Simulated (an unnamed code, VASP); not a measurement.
## ZrTeSe: VASP beside the unnamed code

Wanted: the spread between two codes on one cell, functional and k mesh. The cell is taken from a series of runs on this material, whose earlier steps may have relaxed, scaled, displaced or heated it; both programs get it as it stands.

Calculated with the unnamed code; plane waves, with VASP 6.6.1 beside it; PBE.

## Step 1: Starting point

The cell holds 3 atoms: 1 Zr, 1 Se and 1 Te. Cell: a = 3.890 Å, b = 3.890 Å, c = 30.000 Å, α = 90.0°, β = 90.0°, γ = 120.0°. Vacuum lies along c.

## Step 2: unnamed code: zone-centre phonons, PBE

The unnamed code runs on its default PAW (the set named soft_2) files.

Second derivatives magnify differences that forces hide, and they need a tight electronic threshold.

Contents of input.yaml:

```yaml
crystal:
  lattice:
    - [3.8904853161, 0.0, 0.0]
    - [-1.945242658, 3.3692591168, 0.0]
    - [0.0, 0.0, 30.0]
  atoms:
    - { symbol: Zr, position: [0.0, 0.0, 0.3367333867] }
    - { symbol: Se, position: [0.3333333333, 0.6666666667, 0.3860326785] }
    - { symbol: Te, position: [0.6666666667, 0.3333333333, 0.2739006014] }
  periodic: [true, true, false]
kpoints:
  mp_grid: { grid: [12, 12, 1] }
hamiltonian:
  xc: pbe
scf:
  occupations: { method: methfessel_paxton, width: 0.15 }
output:
  eigenvalues: true
phonons:
  method: dfpt
  qmesh: [3, 3, 1]
  temperatures: { t_max: 1000, t_step: 50 }
  qpath:
    path:
      - [0.0, 0.0, 0.0]
      - [0.5, 0.0, 0.0]
      - [0.33333333, 0.33333333, 0.0]
      - [0.0, 0.0, 0.0]
    npoints: 10
```

Launch:

```sh
$ dft run input.yaml --threads 8 --pin off --max-ram 14336MiB --backend cpu --events-out ev --progress --plain --runs-dir out
```

Numbers of over 12 decimals in the logs are rounded to 6 here.

Log:

```text
Engine: dft, aarch64-unknown-linux-gnu
Pseudopotentials: kind: paw
Pseudopotential: Zr, paw, valence charge 12, recommended cutoff 420 eV (normal), Zr.paw
Pseudopotential: Se, paw, valence charge 16, recommended cutoff 420 eV (normal), Se.paw
Pseudopotential: Te, paw, valence charge 16, recommended cutoff 420 eV (normal), Te.paw
Functional definition: PBE
  parameter kappa = 0.804
  parameter beta = 0.066725
  exchange = pbe_x(kappa = kappa, mu = beta*pi^2/3)
  correlation = pbe_c(beta = beta)
Crystal: 3 atoms, lattice volume = 393.242 Å³
Basis set: ecut = 420 eV, 7805 PW (Γ), exchange–correlation on 54×54×432 points (8 copies of the dense FFT grid, shifted against one another)
Bands: 27, of which v1, the nominal top of the filled ones, is band 22 counted from 1 (21 counted from 0)
Symmetry: 6 space group operations
k-points: 19 of 144 (time reversal used)
Non-local potential: Zr, projectors of the file, l = 0: 3, l = 1: 2, l = 2: 2, l = 3: 2
Non-local potential: Se, projectors of the file, l = 0: 2, l = 1: 2, l = 2: 3, l = 3: 1
Non-local potential: Te, projectors of the file, l = 0: 2, l = 1: 2, l = 2: 2, l = 3: 2
PAW form: soft (Blöchl's): semilocal exchange-correlation on the pseudo side does not see the compensation charge
PAW one-centre angular grid: Zr, 590 points (default); XC on 64 Gauss nodes
PAW one-centre angular grid: Se, 590 points (default); XC on 64 Gauss nodes
PAW one-centre angular grid: Te, 590 points (default); XC on 64 Gauss nodes
Initial density: superposition of atomic densities (neutral atoms: chi_scale 0, normalization atom), corrected by the library's trained network
Initial wavefunctions: pseudopotential atomic-orbital guess
Functional: x = pbe(κ = 0.804, μ = 0.219515), c = pbe(β = 0.066725)
SCF iter   1: F=—  HF=-16636.244549 eV  |F-HF|=—  |Δ(HF+E_count)|=         —  Δρ=1.36e-3  dr2=8.81e-2  ethr=1.77e-3  ⟨swp⟩=10.6  Hψ=3053  notcnv=0
preconditioner: auto → LDOS  [insulator: Δε(μ)=0.239 eV  Ē_g=7.233 eV  σ=0.150 eV  W_gap=0.68  n_scr=36 (ndim 8)  ℏωp=7.5 eV  f_vac=0.759  D(μ)=0.57/eV (n_scr^D=4)  ε∞_Penn≈2.1  β→1.0]
SCF iter   2: F=—  HF=-16636.299813 eV  |F-HF|=—  |Δ(HF+E_count)|=   5.53e-2  S|Δr|=    0.00e0  Δρ=3.49e-3  dr2=7.27e-1  ethr=2.00e-4  ⟨swp⟩=3.9  Hψ=1285  notcnv=0  defer=4  recentre
SCF iter   3: F=—  HF=-16636.237499 eV  |F-HF|=—  |Δ(HF+E_count)|=   6.23e-2  S|Δr|=    0.00e0  Δρ=5.34e-4  dr2=9.15e-3  ethr=2.00e-4  ⟨swp⟩=2.6  Hψ=740  notcnv=0  defer=4
SCF iter   4: F=—  HF=-16636.237757 eV  |F-HF|=—  |Δ(HF+E_count)|=   2.58e-4  S|Δr|=    0.00e0  Δρ=2.81e-4  dr2=4.47e-4  ethr=2.08e-5  ⟨swp⟩=2.3  Hψ=928  notcnv=0
SCF iter   5: F=—  HF=-16636.237687 eV  |F-HF|=—  |Δ(HF+E_count)|=   6.95e-5  S|Δr|=    0.00e0  Δρ=1.04e-4  dr2=3.87e-5  ethr=1.02e-6  ⟨swp⟩=3.0  Hψ=907  notcnv=0
SCF iter   6: F=—  HF=-16636.237700 eV  |F-HF|=—  |Δ(HF+E_count)|=   1.25e-5  S|Δr|=    0.00e0  Δρ=3.70e-5  dr2=8.72e-6  ethr=8.80e-8  ⟨swp⟩=2.9  Hψ=1029  notcnv=0
SCF iter   7: F=—  HF=-16636.237696 eV  |F-HF|=—  |Δ(HF+E_count)|=   3.40e-6  S|Δr|=    0.00e0  Δρ=1.49e-5  dr2=1.35e-6  ethr=1.98e-8  ⟨swp⟩=3.3  Hψ=1115  notcnv=0
SCF iter   8: F=—  HF=-16636.237777 eV  |F-HF|=—  |Δ(HF+E_count)|=   8.07e-5  S|Δr|=    0.00e0  Δρ=6.53e-6  dr2=3.14e-7  ethr=3.07e-9  ⟨swp⟩=3.2  Hψ=1056  notcnv=0
SCF iter   9: F=—  HF=-16636.237777 eV  |F-HF|=—  |Δ(HF+E_count)|=   3.92e-8  S|Δr|=    0.00e0  Δρ=2.62e-6  dr2=3.38e-8  ethr=7.14e-10  ⟨swp⟩=3.1  Hψ=913  notcnv=0
SCF iter  10: F=—  HF=-16636.237777 eV  |F-HF|=—  |Δ(HF+E_count)|=  7.60e-10  S|Δr|=    0.00e0  Δρ=5.74e-7  dr2=1.82e-9  ethr=7.68e-11  ⟨swp⟩=3.2  Hψ=1030  notcnv=0
SCF iter  11: F=—  HF=-16636.237777 eV  |F-HF|=—  |Δ(HF+E_count)|=   1.93e-9  S|Δr|=    0.00e0  Δρ=8.12e-8  dr2=7.64e-11  ethr=4.14e-12  ⟨swp⟩=3.1  Hψ=990  notcnv=0
SCF iter  12: F=—  HF=-16636.237777 eV  |F-HF|=—  |Δ(HF+E_count)|=  5.60e-10  S|Δr|=    0.00e0  Δρ=3.66e-8  dr2=2.00e-11  ethr=1.00e-12  ⟨swp⟩=14.5  Hψ=3478  notcnv=0
SCF iter  13: F=-16636.237777 eV  HF=-16636.237777 eV  |F-HF|=0.00e0  |Δ(HF+E_count)|=  1.02e-10  S|Δr|=    0.00e0  Δρ=1.28e-8  dr2=1.22e-12  ethr=1.00e-12  ⟨swp⟩=7.1  Hψ=2331  notcnv=0
SCF 1 converged in 13 iterations: F = -16636.237777 eV  dr2 = 1.22e-12
  greatest PAW one-centre occupation: 1.000 electrons in one spin orbital (limit 2), on the Se atom at site 1 (counted from 0), in its partial waves of l = 2
phonons: the bands overlap, so this run is a metal and interpolates without the dipole-dipole term. If the crystal is really an insulator or semiconductor, its LO-TO splitting is missing
NSCF: frozen V_eff on 19 k-points
NSCF: frozen V_eff on 43 k-points
DFPT response loops at q = (0, 0, 0) (fractional): preconditioner auto → none (partly filled bands, converged f_vac=0.759); β = 0.50; Broyden in place of MSR1
NSCF: frozen V_eff on 156 k-points
DFPT response loops at q = (0, 0.333333, 0) (fractional): mixed as the last ones told, above
NSCF: frozen V_eff on 156 k-points
DFPT response loops at q = (0.333333, 0.333333, 0) (fractional): mixed as the last ones told, above
SCF converged after 13 iterations
Stability not checked: this state was not tested for a lower state beside it, because cold or Methfessel-Paxton smearing, or corrected tetrahedra, fill the levels in a way that the test cannot read (fill_not_monotonic; see scf.lower_state_search)
Free energy (F): -16636.237777 eV
Harris-Foulkes:  -16636.237777 eV  (|F-HF|=0.00e0)
Internal energy: -16636.238080 eV  (E = F + TS)
E sigma→0 (E₀):  -16636.237853 eV
Entropy (-TS):   0.000303 eV (0.101 meV/atom)
Fermi energy:    -4.900146 eV
--- Per-component energies (eV) ---
  E_band       = -1398.429351
  E_kinetic    = 630.738779
  E_local      = -81295.962432  (includes V_loc(G=0)·N_el)
  E_nonlocal   = -827.391032
  E_hartree    = 40364.067190
  E_xc         = -390.291490
  E_vxc        = -393.302765  (∫ρ·V_xc dr)
  E_paw        = -9527.151924  (= ΣΔE_a)
  E_vpaw       = -240.645582  (= ΣTr[D̂ρ^β])
  E_aug_tail   = -0.000750  (compensation charges beyond the density's cutoff)
  E_ewald      = 34409.753578
  E_smearing   = 0.000303  (= −TS)
  E_closure    = 0.000000  (closes the sum)
  Σ components = -16636.237777   (vs F -16636.237777, Δ=0.00e0)
--- Band table (eV; the first three rows and the last of 19) ---
  k-point 0: bands = [... 18 lower, -7.7174, -6.5104, -4.7035, -4.7035, -4.2688, -4.2688, -3.7576, -1.1575, ... 1 higher]
  k-point 1: bands = [... 18 lower, -7.6953, -6.3447, -5.4013, -5.0647, -4.1638, -3.8944, -3.5372, -1.4996, ... 1 higher]
  k-point 2: bands = [... 18 lower, -7.6478, -6.5504, -6.0426, -5.4879, -4.2935, -3.4525, -3.2594, -1.9248, ... 1 higher]
  k-point 18: bands = [... 18 lower, -8.4647, -7.4167, -7.3578, -7.1088, -3.5273, -3.2424, -3.0671, -1.5592, ... 1 higher]
--- Phonons (Γ-DFPT): 6 representative perturbations + reference (Σ response iterations 27) ---
  ASR residual: 7.348e-5 → 0.000e0 eV/Å²; symmetrization residual: 4.001e-5 eV/Å²
  ASR residual per site (eV/Å²): 7.35e-5 2.45e-5 6.97e-5
  Γ frequencies (cm⁻¹): 0.00 0.00 0.00 93.27 93.27 141.73 141.73 155.40 236.10
--- Phonons (arbitrary-q DFPT): 3 irreducible q on the 3×3×1 mesh ---
  q = [0.0000, 0.0000, 0.0000] (star 1, of the zone-centre solve; hermiticity 6.29e-6, symmetrization 7.28e-11): -0.00 -0.00 0.00 93.27 93.27 141.73 141.73 155.40 236.10
  q = [0.0000, 0.3333, 0.0000] (star 6, 9 solved perturbations on 78 of 144 k-point pairs; hermiticity 7.83e-6, symmetrization 1.49e-9): 46.69 65.14 84.34 97.88 130.45 136.88 151.64 179.53 222.51
  q = [0.3333, 0.3333, 0.0000] (star 2, 6 solved perturbations in 327 linear systems a pass and spin channel, the states on 78 of 144 k-point pairs; hermiticity 3.96e-6, symmetrization 2.74e-6): 60.70 98.77 105.13 120.36 132.03 140.90 171.13 186.87 207.04
  sum rule: each row above includes the acoustic sum rule's correction from the zone centre's row sums; it moved no ω² by more than (0.47 cm⁻¹)²
  mesh force constants: q→R imaginary residual 0.00e0; ASR residual 7.348e-5 → 0.000e0 eV/Å²; symmetrization residual 7.105e-15 eV/Å²
  interpolated dispersion: 31 rows × 9 modes
  density of states and harmonic sums: on the 18×18×1 q-mesh, interpolated from the force constants of a 3×3×1 supercell (no non-analytic term)
  largest difference from the sums on the solved wave vectors: F 1.00e-1 eV, S 1.27e-4 and C_V 2.63e-5 eV/K
  zero-point energy: 0.069162 eV/cell   skipped modes (ω ≤ 0): 4, of them read as no rigid motion or as one in doubt: 1 (1.852e-2 modes/cell left out, lowest -3.31 cm⁻¹)   left out of the sums: 3.09e-3 of the cell's modes: C_V's classical limit lies that fraction below 3 k_B per atom; for a crystal, a wire or a layer, F and S can be off by more, and a phonons.interpolated_qmesh denser along its periods is the remedy for the sampling
```

Elapsed: 3.3 min, on 8 threads of Arm Neoverse V2, shared host; peak memory 2.8 GiB.

The column dr2 measures how far the density is from self-consistency, as an energy; F and HF (Harris–Foulkes) agree once it is small.

(Part 1 of 2 ends here.)

[Lines on the potential files, build, host, timing and source positions are cut from VASP's logs without a mark.]

[Logs are printed without paths, hosts, clocks, repeated set-up lines and the standing remarks that a program may print on its own settings, such as how far it seeks lower states.]

[Hosts, paths, dates, database ids (printed as entryN), source tags and the programs' standing remarks are cut or masked in the printed files.]

[VASP runs that did not converge can be left out without a line of their own.]
